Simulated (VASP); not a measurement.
# CsSi4Sb2 (P4/mmm) in VASP: notebook

The runs below take CsSi4Sb2 through single point, relaxation of cell and atoms, with PBE.

All numbers are computed with VASP 6.6.1; they aren't measurements. Logs are shortened: lines on timing, memory, paths and dates and some standing lists are left out, and cuts for length are marked.

**1. The cell of the first run**

It takes space group P4/mmm (No. 123, tetragonal). The conventional cell has a = 8.466 Å, b = 8.466 Å, c = 6.685 Å, α = 90.00°, β = 90.00°, γ = 90.00°. Cs (site symmetry 4/mmm) has 4 Si at 3.15 Å and 2 Sb at 3.34 Å within 4.1 Å. Si (site symmetry m2m) has 1 Si at 2.16 Å within 2.9 Å. Within 4.4 Å of Sb (site symmetry 4/mmm) lie 2 Cs at 3.34 Å. Sb (site symmetry 4/mmm) has 8 Si at 4.37 Å within 5.7 Å.

The cell was generated, and may not be a known phase.

**2. Single point, PBE**

File INCAR:

```
SYSTEM = CsSi4Sb2
PREC     = Accurate       ! precision mode
ENCUT    = 500            ! plane-wave cutoff, eV
EDIFF    = 1E-6           ! SCF threshold, eV
ISMEAR   = 0              ! smearing method
SIGMA    = 0.2            ! smearing width, eV
LREAL    = .FALSE.        ! projectors in reciprocal space
LASPH    = .TRUE.         ! aspherical terms in the spheres
NELM     = 120            ! most SCF steps
ALGO     = Normal         ! electronic algorithm
ISIF     = 2              ! what is computed and relaxed
LWAVE    = .FALSE.        ! write WAVECAR
LCHARG   = .FALSE.        ! write CHGCAR
GGA      = PE             ! functional
NBANDS   = 26             ! bands
GGA_COMPAT= .FALSE.
```

File KPOINTS:

```
regular mesh
0
G
  3 3 3
  0 0 0
```

File POSCAR:

```
CsSi4Sb2
1.0
    8.4663628383      0.0000000000      0.0000000000
    0.0000000000      8.4663628383      0.0000000000
    0.0000000000      0.0000000000      6.6854607256
Cs Si Sb
1 4 2
Direct
    0.5000000000      0.5000000000      0.0000000000
    0.8722263755      0.5000000000      0.0000000000
    0.1277736245      0.5000000000      0.0000000000
    0.5000000000      0.8722263755      0.0000000000
    0.5000000000      0.1277736245      0.0000000000
    0.5000000000      0.5000000000      0.5000000000
    0.0000000000      0.0000000000      0.0000000000
```

Potentials or basis: VASP PAW PBE potentials, release 64 (Cs_sv, Si, Sb).

Command:

```sh
cat potpaw_PBE.64/Cs_sv/POTCAR potpaw_PBE.64/Si/POTCAR potpaw_PBE.64/Sb/POTCAR > POTCAR
mpirun -np 1 vasp_std > vasp.out
```

OUTCAR:

```text
SYSTEM = CsSi4Sb2
   PREC = Accurate
   ENCUT = 500
   EDIFF = 1E-6
   ISMEAR = 0
   LREAL = .FALSE.
   LASPH = .TRUE.
   NELM = 120
   ISIF = 2
   GGA = PE

 ion  position               nearest neighbor table
   1  0.500  0.500  0.000-   2 3.15   3 3.15   4 3.15   5 3.15   6 3.34   6 3.34
   2  0.872  0.500  0.000-   3 2.16   1 3.15
   3  0.128  0.500  0.000-   2 2.16   1 3.15
   4  0.500  0.872  0.000-   5 2.16   1 3.15
   5  0.500  0.128  0.000-   4 2.16   1 3.15
   6  0.500  0.500  0.500-   1 3.34   1 3.34
   7  0.000  0.000  0.000-

  LATTYP: Found a simple tetragonal cell.
 ALAT       =     8.4663628383
 C/A-ratio  =     0.7896496823

  Lattice vectors:

 A1 = (   8.4663628383,   0.0000000000,   0.0000000000)
 A2 = (   0.0000000000,   8.4663628383,   0.0000000000)
 A3 = (   0.0000000000,   0.0000000000,   6.6854607256)

Analysis of symmetry for initial positions (statically):
=====================================================================
 Subroutine PRICEL returns:
 Original cell was already a primitive cell.

 Routine SETGRP: Setting up the symmetry group for a
 simple tetragonal supercell.

 Subroutine GETGRP returns: Found 16 space group operations
 (whereof 16 operations were pure point group operations)
 out of a pool of 16 trial point group operations.

The static configuration has the point symmetry D_4h.

Analysis of symmetry for dynamics (positions and initial velocities):
=====================================================================
 Subroutine PRICEL returns:
 Original cell was already a primitive cell.

 Routine SETGRP: Setting up the symmetry group for a
 simple tetragonal supercell.

 Subroutine GETGRP returns: Found 16 space group operations
 (whereof 16 operations were pure point group operations)
 out of a pool of 16 trial point group operations.

The dynamic configuration has the point symmetry D_4h.

 Subroutine INISYM returns: Found 16 space group operations
 (whereof 16 operations are pure point group operations),
 and found     1 'primitive' translations

----------------------------------------------------------------------------------------

                                     Primitive cell

  volume of cell :     479.2091

  direct lattice vectors                    reciprocal lattice vectors
     8.466362838  0.000000000  0.000000000     0.118114475  0.000000000  0.000000000
     0.000000000  8.466362838  0.000000000     0.000000000  0.118114475  0.000000000
     0.000000000  0.000000000  6.685460726     0.000000000  0.000000000  0.149578322

  length of vectors
     8.466362838  8.466362838  6.685460726     0.118114475  0.118114475  0.149578322

  position of ions in fractional coordinates (direct lattice)
     0.500000000  0.500000000  0.000000000
     0.872226375  0.500000000  0.000000000
     0.127773625  0.500000000  0.000000000
     0.500000000  0.872226375  0.000000000
     0.500000000  0.127773625  0.000000000
     0.500000000  0.500000000  0.500000000
     0.000000000  0.000000000  0.000000000

  ion indices of the primitive-cell ions
   primitive index   ion index
                 1           1
                 2           2
                 3           3
                 4           4
                 5           5
                 6           6
                 7           7

----------------------------------------------------------------------------------------

 KPOINTS: regular mesh

Automatic generation of k-mesh.
 Grid dimensions read from file:
 generate k-points for:    3    3    3

 Generating k-lattice:

  Cartesian coordinates                     Fractional coordinates (reciprocal lattice)
     0.039371492  0.000000000  0.000000000     0.333333333  0.000000000  0.000000000
     0.000000000  0.039371492  0.000000000     0.000000000  0.333333333  0.000000000
     0.000000000  0.000000000  0.049859441     0.000000000  0.000000000  0.333333333

  Length of vectors
     0.039371492  0.039371492  0.049859441

  Shift w.r.t. Gamma in fractional coordinates (k-lattice)
     0.000000000  0.000000000  0.000000000

 Subroutine IBZKPT returns following result:
 ===========================================

 Found      6 irreducible k-points:

 Following reciprocal coordinates:
            Coordinates               Weight
  0.000000  0.000000  0.000000      1.000000
  0.333333  0.000000  0.000000      4.000000
  0.333333  0.333333  0.000000      4.000000
  0.000000  0.000000  0.333333      2.000000
  0.333333  0.000000  0.333333      8.000000
  0.333333  0.333333  0.333333      8.000000
   k-points           NKPTS =      6   k-points in BZ     NKDIM =      6   number of bands    NBANDS=     26
   number of dos      NEDOS =    301   number of ions     NIONS =      7
   total plane-waves  NPLWV = 204800
   dimension x,y,z NGX =    64 NGY =   64 NGZ =   50
   dimension x,y,z NGXF=   128 NGYF=  128 NGZF=  100
   ions per type =               1   4   2
[... 35 lines left out ...]
  Thomas-Fermi vector in A             =   1.763932
   LORBIT       =      0    0 simple, 1 ext, 2 COOP (PROOUT), +10 PAW based schemes
   GGA     = PE    functional components
   LHFCALC =     F    Hartree Fock is set to
   AEXX    =    0.0000 exact exchange contribution
   IVDW    =     0    specifies the selected vdW correction
   LEPSILON=     F    determine dielectric tensor
   LRPA    =     F    only Hartree local field effects (RPA)
 non-spin polarized calculation
 Gauss-broadening in eV      SIGMA  =   0.20
  energy-cutoff  :      500.00
  volume of cell :      479.21
 maximum number of plane-waves:     12176
 NGX is ok and might be reduce to    64

 number of electron      35.0000001 magnetization

 Free energy of the ion-electron system (eV)
  ---------------------------------------------------
  ext. energy  EPLUGINS =         0.00000000
  ---------------------------------------------------
  free energy    TOTEN  =       -16.38430247 eV

  energy without entropy =      -16.07960683  energy(sigma->0) =      -16.23195465

 E-fermi :  -1.1520     XC(G=0):  -5.4993

 val. band max:       -1.1990565822   @ k =   0.3333   0.3333   0.3333
 cond. band min:      -1.1490653508   @ k =   0.3333   0.0000   0.3333
 fundamental gap:      0.0499912314
 Fermi energy:        -1.1520175603

 k-point     1 :       0.0000    0.0000    0.0000
  band No.  band energies     occupation
      1     -22.1061      2.00000
      2      -9.5609      2.00000
      3      -9.5086      2.00000
      4      -9.5086      2.00000
      5      -9.3388      2.00000
      6      -9.2202      2.00000
[... 18 lines left out ...]
     25       0.7097      0.00000
     26       2.0863      0.00000

 k-point     2 :       0.3333    0.0000    0.0000
  band No.  band energies     occupation
      1     -22.1061      2.00000
      2      -9.8401      2.00000
      3      -9.5083      2.00000
      4      -9.4291      2.00000
      5      -9.3386      2.00000
      6      -9.2433      2.00000
[... 18 lines left out ...]
     25       1.2059      0.00000
     26       1.5206      0.00000

 k-point     3 :       0.3333    0.3333    0.0000
  band No.  band energies     occupation
      1     -22.1061      2.00000
      2      -9.8298      2.00000
      3      -9.8135      2.00000
      4      -9.4095      2.00000
      5      -9.3384      2.00000
      6      -9.2048      2.00000
[... 18 lines left out ...]
     25       1.2565      0.00000
     26       1.4592      0.00000

 k-point     4 :       0.0000    0.0000    0.3333
  band No.  band energies     occupation
      1     -22.1057      2.00000
      2     -10.1029      2.00000
      3      -9.5529      2.00000
      4      -9.5037      2.00000
      5      -9.5037      2.00000
      6      -9.1797      2.00000
[... 18 lines left out ...]
     25       1.2637      0.00000
     26       2.0902      0.00000

 k-point     5 :       0.3333    0.0000    0.3333
  band No.  band energies     occupation
      1     -22.1056      2.00000
      2     -10.1025      2.00000
      3      -9.8355      2.00000
      4      -9.5034      2.00000
      5      -9.4247      2.00000
      6      -9.1864      2.00000
[... 18 lines left out ...]
     25       1.2639      0.00000
     26       1.5267      0.00000

 k-point     6 :       0.3333    0.3333    0.3333
  band No.  band energies     occupation
      1     -22.1056      2.00000
      2     -10.1022      2.00000
      3      -9.8250      2.00000
      4      -9.8092      2.00000
      5      -9.4069      2.00000
      6      -8.7273      2.00000
[... 18 lines left out ...]
     25       1.3445      0.00000
     26       1.4610      0.00000

------------------------ aborting loop because EDIFF is reached ----------------------------------------

  FORCE on cell =-STRESS in cart. coord.  units (eV):
  Direction    XX          YY          ZZ          XY          YZ          ZX
  --------------------------------------------------------------------------------------
  -------------------------------------------------------------------------------------
  Total        0.4589429      0.4589429      0.2812647      0.0000000      0.0000000      0.0000000
  in kB        1.5344196      1.5344196      0.9403742      0.0000000      0.0000000      0.0000000
  external PRESSURE =       1.3364045 kB  Pullay stress =       0.0000000 kB

 VOLUME and BASIS-vectors are now :
 -----------------------------------------------------------------------------
  energy-cutoff  :      500.00
  volume of cell :      479.21
      direct lattice vectors                 reciprocal lattice vectors
     8.466362838  0.000000000  0.000000000     0.118114475  0.000000000  0.000000000
     0.000000000  8.466362838  0.000000000     0.000000000  0.118114475  0.000000000
     0.000000000  0.000000000  6.685460726     0.000000000  0.000000000  0.149578322

 POSITION                                       TOTAL-FORCE (eV/Angst)
 -----------------------------------------------------------------------------------
      4.23318      4.23318      0.00000         0.000000      0.000000      0.000000
      7.38458      4.23318      0.00000         0.025116     -0.000000      0.000000
      1.08178      4.23318      0.00000        -0.025116     -0.000000     -0.000000
      4.23318      7.38458      0.00000        -0.000000      0.025116     -0.000000
      4.23318      1.08178      0.00000        -0.000000     -0.025116      0.000000
      4.23318      4.23318      3.34273         0.000000      0.000000      0.000000
      0.00000      0.00000      0.00000         0.000000      0.000000      0.000000
 -----------------------------------------------------------------------------------
    total drift:                                0.000000     -0.000000      0.000000

  FREE ENERGIE OF THE ION-ELECTRON SYSTEM (eV)
  ---------------------------------------------------
  free  energy   TOTEN  =       -16.3843024691 eV

  energy  without entropy=      -16.0796068310  energy(sigma->0) =      -16.23195465
```

Run time: 90 s. Hardware: 1 thread of Intel Xeon (Emerald Rapids), shared host; peak memory 0.51 GiB.

What came out:

- Free energy: -16.3843 eV
- Pressure: 0.1 GPa
- Largest force: 0.025 eV/Å
- Band gap on the k mesh: zero (an odd number of electrons rules out a gap without spin polarisation)

Forces on the atoms (eV/Å):
```
Cs   0.000  0.000  0.000
Si   0.025  0.000  0.000
Si  -0.025  0.000  0.000
Si   0.000  0.025  0.000
Si   0.000 -0.025  0.000
Sb   0.000  0.000  0.000
Sb   0.000  0.000  0.000
```

Levels at points of the mesh, in eV from the Fermi level:
| k point | band 13 | band 14 | band 15 | band 16 | band 17 | band 18 | band 19 | band 20 | band 21 | band 22 |
| --- | --- | --- | --- | --- | --- | --- | --- | --- | --- | --- |
| (0.00, 0.00, 0.00) | -1.11 | -0.76 | -0.52 | -0.19 | 0.05 | 0.05 | 0.16 | 0.93 | 0.93 | 0.98 |

Caveat: spin-orbit coupling is left out, which moves the levels of the heavy elements; an odd number of electrons without spin polarisation forces a metal; a magnetic or distorted state may lie lower.

**3. Single point, PBE**

This run uses another cell than the first one, of 55.94 Å³/atom.

File INCAR:

```
SYSTEM = CsSi4Sb2
PREC = Accurate
ENCUT = 500
EDIFF = 1E-6
ISMEAR = 0
SIGMA = 0.2
LREAL = .FALSE.
LASPH = .TRUE.
NELM = 120
ALGO = Normal
ISIF = 2
LWAVE = .FALSE.
LCHARG = .TRUE.
GGA = PE
LELF = .TRUE.
LVHAR = .TRUE.
NBANDS = 26
GGA_COMPAT = .FALSE.
```

KPOINTS is that of step 2.

File POSCAR:

```
CsSi4Sb2
1.0
    7.2303730228      0.0000000000      0.0000000000
    0.0000000000      7.2303730228      0.0000000000
    0.0000000000      0.0000000000      7.4906621833
Cs Si Sb
1 4 2
Direct
    0.0000000000      0.0000000000      0.0000000000
    0.6458173704      0.0000000000      0.5000000000
    0.3541826296      0.0000000000      0.5000000000
    0.0000000000      0.6458173704      0.5000000000
    0.0000000000      0.3541826296      0.5000000000
    0.0000000000      0.0000000000      0.5000000000
    0.5000000000      0.5000000000      0.5000000000
```

Potentials or basis: VASP PAW PBE potentials, release 64 (Cs_sv, Si, Sb).

Command:

```sh
cat potpaw_PBE.64/Cs_sv/POTCAR potpaw_PBE.64/Si/POTCAR potpaw_PBE.64/Sb/POTCAR > POTCAR
mpirun -np 1 vasp_std > vasp.out
```

It took 73 s on 1 thread of Intel Xeon 8481C, shared host; peak memory 0.43 GiB.

Results (log left out):

| Item | Value |
| --- | --- |
| Free energy | -23.1405 eV |
| Pressure | 0.3 GPa |
| Largest force | 0.006 eV/Å |
| Band gap on the k mesh | zero (an odd number of electrons rules out a gap without spin polarisation) |

Forces in eV/Å, atoms in the order of the input:
```
Cs   0.000  0.000  0.000
Si  -0.006  0.000  0.000
Si   0.006  0.000  0.000
Si   0.000 -0.006  0.000
Si   0.000  0.006  0.000
Sb   0.000  0.000  0.000
Sb   0.000  0.000  0.000
```

Levels at points of the mesh, in eV from the Fermi level:
```csv
k point,band 13,band 14,band 15,band 16,band 17,band 18,band 19,band 20,band 21,band 22
"(0.00, 0.00, 0.00)",-2.37,-1.01,-0.74,-0.58,-0.52,0.63,0.63,0.65,0.78,0.78
```

Caveat: spin-orbit coupling is left out, which moves the levels of the heavy elements; an odd number of electrons without spin polarisation forces a metal; a magnetic or distorted state may lie lower.

**4. Relaxation of cell and atoms, PBE**

This run uses another cell than the first one, of 27.13 Å³/atom.

File INCAR:

```
SYSTEM = CsSi4Sb2
PREC = Accurate ; ENCUT = 500
EDIFF = 1E-7 ; ISMEAR = 0
SIGMA = 0.2 ; LREAL = .FALSE.
LASPH = .TRUE. ; NELM = 120
ALGO = Normal ; ISIF = 3
LWAVE = .FALSE. ; LCHARG = .FALSE.
GGA = PE ; IBRION = 2
NSW = 36 ; EDIFFG = -0.08
GGA_COMPAT = .FALSE. ; NELMIN = 4
```

File KPOINTS:

```
Automatic mesh
0
G
  3 3 3
  0 0 0
```

File POSCAR:

```
CsSi4Sb2
1.0
    6.2120087300      0.0000000000      0.0000000000
    0.0000000000      6.2120087300      0.0000000000
    0.0000000000      0.0000000000      4.9205204000
Cs Si Sb
1 4 2
Direct
    0.5000000000      0.5000000000      0.0000000000
    0.8512301300      0.5000000000      0.0000000000
    0.1487698700      0.5000000000      0.0000000000
    0.5000000000      0.8512301300      0.0000000000
    0.5000000000      0.1487698700      0.0000000000
    0.5000000000      0.5000000000      0.5000000000
    0.0000000000      0.0000000000      0.0000000000
```

Command:

```sh
cat potpaw_PBE.64/Cs_sv/POTCAR potpaw_PBE.64/Si/POTCAR potpaw_PBE.64/Sb/POTCAR > POTCAR
mpirun -np 1 vasp_std > vasp.out
```

Wall time 9.5 min (1 thread of Intel Xeon 8481C, shared host); peak memory 0.29 GiB.

The run converged. Its results:

```
Free energy                           : -16.3486 eV
Relaxed volume                        : 71.45 Å³/atom
Relaxed cell                          : a = 8.562 Å, b = 8.562 Å, c = 6.823 Å, α = 90.00°, β = 90.00°, γ = 90.00°
Space group after relaxing (to 0.1 Å) : P4/mmm (No. 123)
Energy gained by relaxing             : 1897.2 meV/atom
Ionic steps                           : 15
Pressure after relaxing               : 0.0 GPa
Largest force after relaxing          : 0.025 eV/Å
Band gap on the k mesh                : zero (an odd number of electrons rules out a gap without spin polarisation)
```

Forces on the atoms (eV/Å):
```
Cs   0.000  0.000  0.000
Si  -0.025  0.000  0.000
Si   0.025  0.000  0.000
Si   0.000 -0.025  0.000
Si   0.000  0.025  0.000
Sb   0.000  0.000  0.000
Sb   0.000  0.000  0.000
```

Stress tensor (GPa, compression positive):
```
 0.00  0.00  0.00
 0.00  0.00  0.00
 0.00  0.00 -0.13
```

The path:
| step | energy change (eV) | largest force (eV/Å) | pressure (GPa) | volume (Å³) |
| --- | --- | --- | --- | --- |
| 1 | 0.0000 | 2.4378 | 37.02 | 189.88 |
| 2 | -9.7777 | 2.7680 | -0.05 | 416.99 |
| 3 | -10.1687 | 2.7677 | 2.41 | 315.29 |
| 4 | -10.1616 | 2.8358 | 1.10 | 345.36 |
| 5 | -10.1887 | 2.8017 | 1.50 | 332.63 |
| 6 | -12.2377 | 2.1939 | 0.52 | 373.35 |
| 7 | -12.8759 | 0.8616 | 1.39 | 420.84 |
| 8 | -12.9039 | 0.0882 | 1.11 | 410.89 |
| 9 | -12.9069 | 0.0929 | 1.17 | 413.00 |
| 10 | -13.1667 | 0.1176 | 0.46 | 454.20 |
| 11 | -13.2637 | 0.3005 | -0.24 | 512.82 |
| 12 | -13.2687 | 0.2691 | -0.12 | 500.69 |
| 13 | -13.2734 | 0.2763 | 0.04 | 501.22 |
| 14 | -13.2766 | 0.0599 | -0.02 | 501.02 |
| 15 | -13.2804 | 0.0252 | -0.05 | 500.15 |

Final structure:
```yaml
crystal:
  lattice:
    - [8.56191, 0.00000, 0.00000]
    - [0.00000, 8.56191, 0.00000]
    - [0.00000, 0.00000, 6.82272]
  atoms:
    - { symbol: Cs, position: [0.50000, 0.50000, 0.00000] }
    - { symbol: Si, position: [0.87345, 0.50000, 0.00000] }
    - { symbol: Si, position: [0.12655, 0.50000, 0.00000] }
    - { symbol: Si, position: [0.50000, 0.87345, 0.00000] }
    - { symbol: Si, position: [0.50000, 0.12655, 0.00000] }
    - { symbol: Sb, position: [0.50000, 0.50000, 0.50000] }
    - { symbol: Sb, position: [0.00000, 0.00000, 0.00000] }
```

Levels at points of the mesh, in eV from the Fermi level:
```csv
k point,band 15,band 16,band 17,band 18,band 19,band 20
"(0.00, 0.00, 0.00)",-0.49,-0.17,0.04,0.04,0.14,0.84
```

Caveat: the k points lie up to 0.31 Å⁻¹ apart in the final cell, too coarse for converged energies and pressures of a metal; the volume moved by over 15 % at a fixed basis, so the end points are rough; the highest band isn't always empty, so the run may have too few bands; spin-orbit coupling is left out, which moves the levels of the heavy elements; an odd number of electrons without spin polarisation forces a metal; a magnetic or distorted state may lie lower.

**5. Overview**

```csv
task,cell,gap on the mesh (eV),pressure (GPa),largest force (eV/Å)
single point,"a = 8.466, b = 8.466, c = 6.685 Å, 7 atoms, atomic positions A",none,0.1,0.03
single point,"a = 7.230, b = 7.230, c = 7.491 Å, 7 atoms, atomic positions B",none,0.3,0.01
relaxation of cell and atoms,"relaxed from a = 6.212, b = 6.212, c = 4.921 Å, 7 atoms, atomic positions C",none,0.0,0.03
```

Alike in all rows: level PBE; potentials or basis VASP PAW PBE potentials, release 64 (Cs_sv, Si, Sb); no spin polarisation; k mesh 3 × 3 × 3; cutoff (eV) 500; smearing gaussian 0.2 eV.

Caveats: some runs use coarse meshes; spin-orbit coupling is left out, which moves the levels of the heavy elements; an odd number of electrons without spin polarisation forces a metal; a magnetic or distorted state may lie lower; the volume moved by over 15 % at a fixed basis, so the end points are rough (at least some runs); the highest band isn't always empty, so the run may have too few bands (at least some runs).

Total energies depend on the potentials used, so only differences within one code and one set of settings carry meaning.

The gap in the log of VASP goes by the Fermi energy; the results here count the filled bands.

A second look at the settings:

The output of one of the VASP runs behind these results (CsSi4Sb2, PBE, 3×3×3 mesh) holds a warning:

```
Your highest band is occupied at some k-points! Unless you are
performing a calculation for an insulator or semiconductor, without
unoccupied bands, you have included TOO FEW BANDS!! Please increase
the parameter NBANDS in file INCAR to ensure that the highest band
is unoccupied at all k-points. It is always recommended to include
a few unoccupied bands to accelerate the convergence of
molecular-dynamics runs (even for insulators or semiconductors),
since the presence of unoccupied bands improves wavefunction
prediction and helps to suppress 'band-crossings'.
```

With 21 bands the highest one wasn't always empty. A run without an empty band can't tell whether further states should be occupied, and if they should, its results are off.

The run was repeated with this line in the INCAR, and nothing else changed:

```
NBANDS = 30
```

The warning no longer appears.

|  | first run | second run |
| --- | --- | --- |
| energy per atom, σ → 0 (eV) | -2.3125 | -2.3125 |
| relaxed volume per atom (Å³) | 71.45 | 71.43 |
| relaxed length of the first cell vector (Å) | 8.562 | 8.562 |
| relaxed length of the third cell vector (Å) | 6.823 | 6.820 |

Here the values hardly move, which could only be known by checking.

Both runs used VASP 6.6.1, the later one in a build with local bug fixes. The second took 6.1 min on one core of an Intel Xeon 6975P-C, on a shared host.
